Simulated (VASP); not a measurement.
The system is BN.

```
CELL_PARAMETERS angstrom
2.49134 0.00000 0.00000
-1.24567 2.15756 0.00000
0.00000 0.00000 4.00106
ATOMIC_POSITIONS crystal
B 0.00000 0.00000 0.00000
B 0.00000 0.00000 0.50000
N 0.33333 0.66667 0.25000
N 0.66667 0.33333 0.75000
```

Base run:

| Property | Result |
| --- | --- |
| Program | VASP 6.6.1 |
| Functional | PBE |
| Potentials or basis | VASP PAW PBE potentials, release 64 (B, N) |
| Cutoff | 520 eV |
| k mesh | 9 × 9 × 6 |
| Occupations | gaussian, width 0.01 eV |
| Spin | no spin polarisation |

Its results: band gap on the k mesh 1.61 eV (least direct gap 5.20 eV); electronic dielectric tensor (diagonal) 8.14, 8.14, 9.22.

**Question.** The run is repeated on the same cell with these changes: functional from PBE to r2SCAN. What comes out?

**Answer.** Band gap on the k mesh 1.85 eV (least direct gap 5.67 eV); electronic dielectric tensor (diagonal) 7.66, 7.66, 8.58.

Caveats: an odd mesh through Γ misses points on the zone boundary, where band edges can lie.

Of two timed runs behind this (inputs of 4 atoms), the shorter took 1.9 min of wall time and the longer 25 min, on one MPI rank of Intel Xeon Platinum 8488C (Sapphire Rapids). Launch command: `mpirun -np 1 vasp_std > vasp.out`. The hosts were shared with other jobs.

Refining the calculation:

There is a warning in the output of one of the VASP runs behind these results (BN, r2SCAN, 9×9×6 mesh):

```
One or more components of EFIELD_PEAD are too large for comfort. In
all probability, you are too near to the onset of Zener tunneling.
Possible SOLUTIONS:
) Choose a smaller electric field.
) Use a less dense grid of k-points.
```

The finite field is too strong for this gap and k mesh. Near the onset of Zener tunnelling the polarised state is no longer stable, and the response needn't be linear. A weaker field also needs a tight EDIFF, as the signal shrinks with it.

The run was repeated with this line in the INCAR, all else as before:

```
EFIELD_PEAD = 0.002 0.002 0.002
```

The warning no longer appears.

|  | first run | second run |
| --- | --- | --- |
| electronic dielectric constant, mean of the diagonal | 7.97 | 7.85 |
| largest Born charge in size, mean of the diagonal (e) | 3.61 | 3.52 |

With the change the largest Born charge falls by 0.09 e and the dielectric constant falls by 0.12 (1.5 %). The weaker field's signal is nearer the noise of the electronic convergence, so the difference is a guide to the uncertainty rather than a correction.

Both runs used VASP 6.6.1, the later one in a build with local bug fixes that don't change this comparison. The second took 11 min on one core of an Intel Xeon Platinum 8375C, on a shared host.
